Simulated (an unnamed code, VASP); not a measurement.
## One calculation of SiSb, two programs

Contents of INCAR:

```
SYSTEM = SiSb
ALGO = Normal ; EDIFF = 1E-7
EDIFFG = -0.04 ; ENCUT = 500
GGA = PE ; GGA_COMPAT = .FALSE.
IBRION = 2 ; ISIF = 3
ISMEAR = 0 ; LASPH = .TRUE.
LCHARG = .FALSE. ; LREAL = .FALSE.
LWAVE = .FALSE. ; NELM = 120
NELMIN = 4 ; NSW = 90
PREC = Accurate ; SIGMA = 0.1
```

File KPOINTS:

```
k-points
0
G
  4 4 4
  0 0 0
```

File POSCAR:

```
SiSb
1.0
    4.5352813800      0.0000000000      0.0000000000
    0.0000000000      4.5352813800      0.0000000000
    0.0000000000      0.0000000000      4.5352813800
Si Sb
1 1
Direct
    0.5000000000      0.5000000000      0.5000000000
    0.0000000000      0.0000000000      0.0000000000
```

Input for the unnamed code:

```yaml
crystal:
  lattice:
    - [4.53528138, 0.0, 0.0]
    - [0.0, 4.53528138, 0.0]
    - [0.0, 0.0, 4.53528138]
  atoms:
    - { symbol: Si, position: [0.5, 0.5, 0.5] }
    - { symbol: Sb, position: [0.0, 0.0, 0.0] }
basis:
  ecutwfc: 420
kpoints:
  mp_grid: { grid: [4, 4, 4] }
hamiltonian:
  xc: pbe
scf:
  occupations: { method: gaussian, width: 0.1 }
  lower_state_search: "off"
output:
  forces: true
  stress: true
  eigenvalues: true
relax:
  adjacent_minimum: "off"
  f_tol: 0.04
  max_steps: 70
  cell: { stress_tol: 0.4 }
```

Alike in both runs: task relaxation of cell and atoms; functional PBE; k mesh 4 × 4 × 4; occupations gaussian, width 0.1 eV; no spin polarisation.

|  | VASP | unnamed code |
| --- | --- | --- |
| version | VASP 6.6.1 | unnamed code |
| potentials or method | VASP PAW PBE potentials, release 64 (Si, Sb) | scalar-relativistic, plane waves, PAW |
| plane-wave cutoff (eV) | 500 | 420 |
| valence electrons in the cell | 9 | 19 |

|  | VASP | unnamed code | unnamed code less VASP |
| --- | --- | --- | --- |
| gap on the k mesh at the Fermi level, each at its own relaxed structure (eV) | none | none | - |
| relaxed volume (Å³/atom) | 21.17 | 21.10 | -0.068 |
| relaxed length of the cell vector where the two differ most in proportion (Å) | 3.485 | 3.482 | -0.0038 |

A gap of «none» marks a metal or a gap that the smearing closes. VASP's potentials hold 9 valence electrons a cell and the unnamed code's 19, so a difference there can come from the potentials and not from the codes.

Neither program's run includes spin-orbit coupling. Noted on VASP's run: the volume moved by over 15 %; the highest band isn't always empty, so the run may have too few bands.

Cost of the runs:

- unnamed code: 18 s of wall time on 1 thread of an Intel Xeon at 2.5 GHz (Skylake/Cascade Lake), started by `dft run input.yaml --threads 1 --pin off --max-ram 2560MiB --backend cpu --events-out ev --progress --plain --runs-dir out`.

Each run was timed once on a shared host, so it is rough. The unnamed code's time covers its whole relaxation, of 9 steps. The unnamed code was a development build.

Follow-up:

The output of the VASP run above holds a warning:

```
Your highest band is occupied at some k-points! Unless you are
performing a calculation for an insulator or semiconductor, without
unoccupied bands, you have included TOO FEW BANDS!! Please increase
the parameter NBANDS in file INCAR to ensure that the highest band
is unoccupied at all k-points. It is always recommended to include
a few unoccupied bands to accelerate the convergence of
molecular-dynamics runs (even for insulators or semiconductors),
since the presence of unoccupied bands improves wavefunction
prediction and helps to suppress 'band-crossings'.
```

With 8 bands the highest one wasn't always empty. A run without an empty band can't tell whether further states should be occupied, and if they should, its results are off.

So the calculation was run again with this line in the INCAR, and nothing else changed:

```
NBANDS = 14
```

The warning no longer appears.

|  | first run | second run |
| --- | --- | --- |
| relaxed volume per atom (Å³) | 21.17 | 21.17 |
| relaxed length of the first cell vector (Å) | 3.485 | 3.486 |

Here the values hardly move, which could only be known by checking.

Both runs used VASP 6.6.1, the later one in a build with local bug fixes.
